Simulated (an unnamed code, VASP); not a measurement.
# CdS (Hawleyite) in two plane-wave programs, part 2 of 2

Aim: how closely do two programs agree when they are given the same cell, functional and k mesh?

VASP 6.6.1 and the unnamed code.

So far. Step 3 (unnamed code: single point, PBE): The run ends at a pressure of 2.85 GPa.

## Step 9: VASP: single point, r2SCAN

Level of this step: r2SCAN; plane waves and PAW (Cd, S) (VASP).

With cell and atoms fixed, the geometry can't cause a difference; cores, projectors, grids and the points listed under the comparison can.

INCAR

```
SYSTEM = CdS
PREC = Accurate
ENCUT = 400
EDIFF = 1E-07
NELM = 100
ISMEAR = 0
SIGMA = 0.05
LREAL = .FALSE.
ALGO = Normal
METAGGA = R2SCAN
LASPH = .TRUE.
NBANDS = 32
LWAVE = .FALSE.
LCHARG = .FALSE.
KPAR = 4
LOPTICS = .TRUE.
NEDOS = 2000
CSHIFT = 0.1
```

POSCAR

```
CdS
1.0
    0.0000000000      2.9165000000      2.9165000000
    2.9165000000      0.0000000000      2.9165000000
    2.9165000000      2.9165000000      0.0000000000
Cd S
1 1
Direct
    0.0000000000      0.0000000000      0.0000000000
    0.7500000000      0.7500000000      0.7500000000
```

KPOINTS

```
Automatic mesh
0
Gamma
10 10 10
0 0 0
```

PAW data sets: Cd and S (PBE family, release 64).

Command:

```
$ mpirun -np 4 vasp_std
```

Numbers of over 12 decimals in the logs are rounded to 6 here.

Output:

```text
[banner, memory and clock lines left out]
running    4 mpi-ranks, on    1 nodes
[...]
|                                                                             |
|               ----> ADVICE to this user running VASP <----                  |
|                                                                             |
|     You enforced a specific xc type in the INCAR file but a different       |
|     [... a line on the potential file left out ...]
|     I HOPE YOU KNOW WHAT YOU ARE DOING!                                     |
|                                                                             |

 LDA part: xc-table for (None), standard interpolation
 POSCAR, INCAR and KPOINTS ok, starting setup
[...]
entering main loop
       N       E                     dE             d eps       ncg     rms          rms(c)
DAV:   1     0.921375095325E+02    0.92138E+02   -0.68509E+03  3168   0.425E+02
DAV:   2    -0.294056458773E+02   -0.12154E+03   -0.10767E+03  3584   0.148E+02
DAV:   3    -0.348418604133E+02   -0.54362E+01   -0.53977E+01  3720   0.343E+01
DAV:   4    -0.348629884492E+02   -0.21128E-01   -0.21126E-01  3376   0.220E+00
[...]
DAV:  12    -0.296767416968E+02   -0.77479E-05   -0.22800E-05  3488   0.310E-02    0.184E-02
DAV:  13    -0.296767416623E+02    0.34494E-07   -0.17630E-06  3592   0.702E-03    0.376E-03
DAV:  14    -0.296767415745E+02    0.87825E-07   -0.64997E-08  3448   0.118E-03
   1 F= -.29676742E+02 E0= -.29676742E+02  d E =-.644684E-12
 optical routines
 imaginary and real dielectric function
 direction            1
 direction            2
 direction            3
```

Hardware: 4 MPI ranks of Intel Xeon Platinum 8259CL at 2.50GHz (Skylake/Cascade Lake), shared host.

Parts of OUTCAR (step 9):

```text
  Total        0.4289565      0.4289565      0.4289565     -0.0000000     -0.0000000     -0.0000000
  in kB       13.8518545     13.8518545     13.8518545     -0.0000000     -0.0000000     -0.0000000
  external PRESSURE =      13.8518545 kB  Pullay stress =       0.0000000 kB

 POSITION                                       TOTAL-FORCE (eV/Angst)
 -----------------------------------------------------------------------------------
      0.00000      0.00000      0.00000         0.000000      0.000000      0.000000
      4.37475      4.37475      4.37475        -0.000000     -0.000000     -0.000000
 -----------------------------------------------------------------------------------
    total drift:                                0.000002      0.000002      0.000002

  FREE ENERGIE OF THE ION-ELECTRON SYSTEM (eV)
  ---------------------------------------------------
  free  energy   TOTEN  =       -29.6767415745 eV

  energy  without entropy=      -29.6767415745  energy(sigma->0) =      -29.67674157

[... 2 parts as in an earlier step ...]

[... 1 further part left out ...]
[key lines of the parts left out:]
E-fermi :   1.2671
```

## Step 10: unnamed code: single point, r2SCAN

The same cell, functional, mesh and smearing now go to the unnamed code, which takes its cutoff from its data sets.

input.yaml

```yaml
crystal:
  lattice:
    - [0.0, 2.9165, 2.9165]
    - [2.9165, 0.0, 2.9165]
    - [2.9165, 2.9165, 0.0]
  atoms:
    - { symbol: Cd, position: [0.0, 0.0, 0.0] }
    - { symbol: S, position: [0.75, 0.75, 0.75] }
hamiltonian:
  xc: r2scan
  pseudopotentials: { kind: paw }
kpoints:
  mp_grid: { grid: [10, 10, 10] }
scf:
  occupations: { method: gaussian, width: 0.05 }
  n_extra_bands: 4
output:
  forces: true
  stress: true
  eigenvalues: true
```

Command:

```
$ dft run input.yaml --threads 2 --pin off --max-ram 4608MiB --backend cpu --events-out ev --progress --plain --runs-dir out
```

Output:

```text
[...]
Crystal: 2 atoms, lattice volume = 49.615 Å³
Basis set: ecut = 500 eV, 1243 PW (Γ), exchange–correlation on 128×128×128 points (64 copies of the dense FFT grid, shifted against one another)
Bands: 17, of which v1, the nominal top of the filled ones, is band 13 counted from 1 (12 counted from 0)
Symmetry: 24 space group operations
[...]
--- Band table (eV; the first three rows and the last of 47) ---
  k-point 0: bands = [... 9 lower, -0.8479, 6.6427, 6.6427, 6.6427, 8.2384, 13.7065, 13.7065, 13.7065]
  k-point 1: bands = [... 9 lower, -0.8487, 5.9471, 6.5617, 6.5617, 8.8207, 13.4905, 13.8436, 13.8436]
  k-point 2: bands = [... 9 lower, -0.8472, 4.7641, 6.3596, 6.3596, 9.6087, 13.2859, 14.1165, 14.1165]
  k-point 46: bands = [... 9 lower, -0.2203, 2.7330, 4.3761, 4.4289, 12.0573, 12.4483, 14.8417, 15.2253]
[key lines of the parts left out:]
SCF converged after 6 iterations
Free energy (F): -9175.605289 eV
Fermi energy:    7.441403 eV
P = ⅓ Tr σ = 1.4635 GPa (14.635 kbar)
```

Run time: 4.5 s. Hardware: 2 threads of Arm Neoverse V2, shared host; peak memory 0.48 GiB.

The run ends at a pressure of 1.46 GPa.

## Step 11: Differences

What differs besides the data sets and the points named for the pairs above, as far as they apply: VASP keeps PBE cores, the unnamed code makes them for the functional; the cutoff is 500 eV in the unnamed code and 400 eV in VASP. Total energies have different zeros and are not compared.

The two programs side by side:

```
              quantity  unnamed  VASP  difference
        pressure (GPa)    1.46   1.39       +0.08
gap on the k mesh (eV)   1.596  1.591      +0.005
```

A gap on the mesh is an upper bound, since the band edges may lie between its points. The unnamed code's pressure holds a Pulay correction of 0.05 GPa; VASP's holds none.

## Step 12: Summary of results

| Quantity | Value |
| --- | --- |
| difference in gap on the k mesh (single point, PBE) | -0.0017 eV |
| difference in ε∞ xx (dielectric response, PBE) | -1.7 % |
| difference in gap on the k mesh (single point, r2SCAN) | 0.0047 eV |

The difference in ε∞ xx is -1.7 % (dielectric response, PBE), within the 5 % picked in this series as the mark of a large difference. Single point, PBE, the unnamed code's all-electron LAPW method: the difference in pressure goes from 0.048 to 0.081 GPa. 1 further run of this series is not shown here. How closely two codes agree says nothing of how well the functional describes the real material.

## Rerun: too coarse a k mesh for the dielectric tensor

Step 6, named below, is in an earlier part.

The dielectric tensor of VASP's dielectric run in step 6 comes from a 10×10×10 mesh. It converges far more slowly with the k mesh than the energy does, because the transitions with the least energy weigh most and often lie in a small part of the zone. VASP doesn't warn of that, so only denser meshes can show it.

The rerun has a denser mesh.

KPOINTS:

```
Automatic mesh
0
Gamma
20 20 20
0 0 0
```

Before and after:

| run | k mesh | ε∞ xx |
| --- | --- | --- |
| first run | 10×10×10 | 6.257 |
| the same again | 10×10×10 | 6.257 |
| test | 15×15×15 | 6.136 |
| rerun | 20×20×20 | 6.123 |

The last two rows agree within 0.014 in ε∞, so these results are converged in this setting to about that. The first run was on 4 MPI ranks of Intel Xeon Platinum 8259CL at 2.50GHz (Skylake/Cascade Lake), shared host. The new runs used another build of VASP 6.6.1, on 4 MPI ranks of AMD EPYC (Zen 4) in a virtual machine, shared host.

ε∞ xx goes from 6.257 to 6.123 (-2.1 %). The new values replace the first ones. The other numbers above are still those of the first settings.

[Lines on the potential files, build, host, timing and source positions are cut from VASP's logs without a mark.]

[Logs are printed without paths, hosts, clocks, repeated set-up lines and the standing remarks that a program may print on its own settings, such as how far it seeks lower states.]

[Hosts, paths, dates, database ids (printed as entryN), source tags and the programs' standing remarks are cut or masked in the printed files.]
